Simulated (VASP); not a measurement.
Wanted: the native input for a VASP 6.6.1 run.

```
Task                   : single point
Functional             : PBE
Potentials or basis    : VASP PAW PBE potentials, release 64 (Hf_pv, Sn_d, S)
Cutoff                 : 520 eV
k mesh                 : 7 × 7 × 2
Occupations            : gaussian, width 0.15 eV
Spin                   : no spin polarisation
Further INCAR settings : PREC = Normal; LREAL = Auto; ALGO = Fast; EDIFF = 1e-05; NBANDS = 44
```

The structure of Hf3SnS4 lies in POSCAR:

```
Hf3SnS4
1.0
    3.6105610000      0.0000000000      0.0000000000
   -1.8052810000      3.1268380000      0.0000000000
    0.0000000000      0.0000000000     17.7426700000
Hf Sn S
3 1 4
Direct
    0.0000000000      0.0000000000      0.0000000000
    0.6666670000      0.3333330000      0.6249570000
    0.3333330000      0.6666670000      0.3750430000
    0.0000000000      0.0000000000      0.5000000000
    0.6666670000      0.3333330000      0.9176350000
    0.3333330000      0.6666670000      0.0823650000
    0.3333330000      0.6666670000      0.7025830000
    0.6666670000      0.3333330000      0.2974170000
```

The cell was built by a generator and needn't be a form met in nature.

One way to write it, as run:

INCAR

```
PREC = Normal ; ENCUT = 520
EDIFF = 1E-5 ; ISMEAR = 0
SIGMA = 0.15 ; LREAL = Auto
LASPH = T ; NELM = 80
ALGO = Fast ; ISIF = 2
LWAVE = F ; LCHARG = F
GGA = PE ; NBANDS = 44
KPAR = 4
```

KPOINTS

```
regular mesh
0
Gamma
  7 7 2
```

Potentials or basis: VASP PAW PBE potentials, release 64 (Hf_pv, Sn_d, S).

Run with:

```sh
$ cat potpaw_PBE.64/Hf_pv/POTCAR potpaw_PBE.64/Sn_d/POTCAR potpaw_PBE.64/S/POTCAR > POTCAR
$ mpirun -np 4 vasp_std > vasp.out
```

Results of the run:

- Pressure: 0.1 GPa
- Largest force: 0.032 eV/Å
- Band gap on the k mesh: none (metal or under the smearing width)

Caveat: this functional lacks dispersion, which binds the layers, so the pressure and a relaxed spacing across them are unreliable.

Run time: 20 s on 4 MPI ranks on Intel(R) Xeon(R) 6975P-C (Granite Rapids), with other jobs on the host, peak memory 0.24 GiB a rank.

Checking the settings:

The output of the VASP run above holds a warning:

```
You have a (more or less) 'small supercell' and for smaller cells
it is recommended to use the reciprocal-space projection scheme!
The real-space optimization is not efficient for small cells and it
is also less accurate ...
Therefore, set LREAL=.FALSE. in the INCAR file.
```

LREAL = Auto evaluates the projectors on a real-space grid. That approximation is meant to save time in large cells, and LREAL = .FALSE. avoids its error.

So the calculation was run again with this line in the INCAR, all else as before:

```
LREAL = .FALSE.
```

The warning no longer appears.

|  | first run | second run |
| --- | --- | --- |
| largest force on an atom (eV/Å) | 0.032 | 0.033 |

Here the values hardly move, which could only be known by checking.

Both runs used VASP 6.6.1, the later one in a build with local bug fixes. The second took 115 s on one core of an Intel Xeon Platinum 8375C, on a shared host.
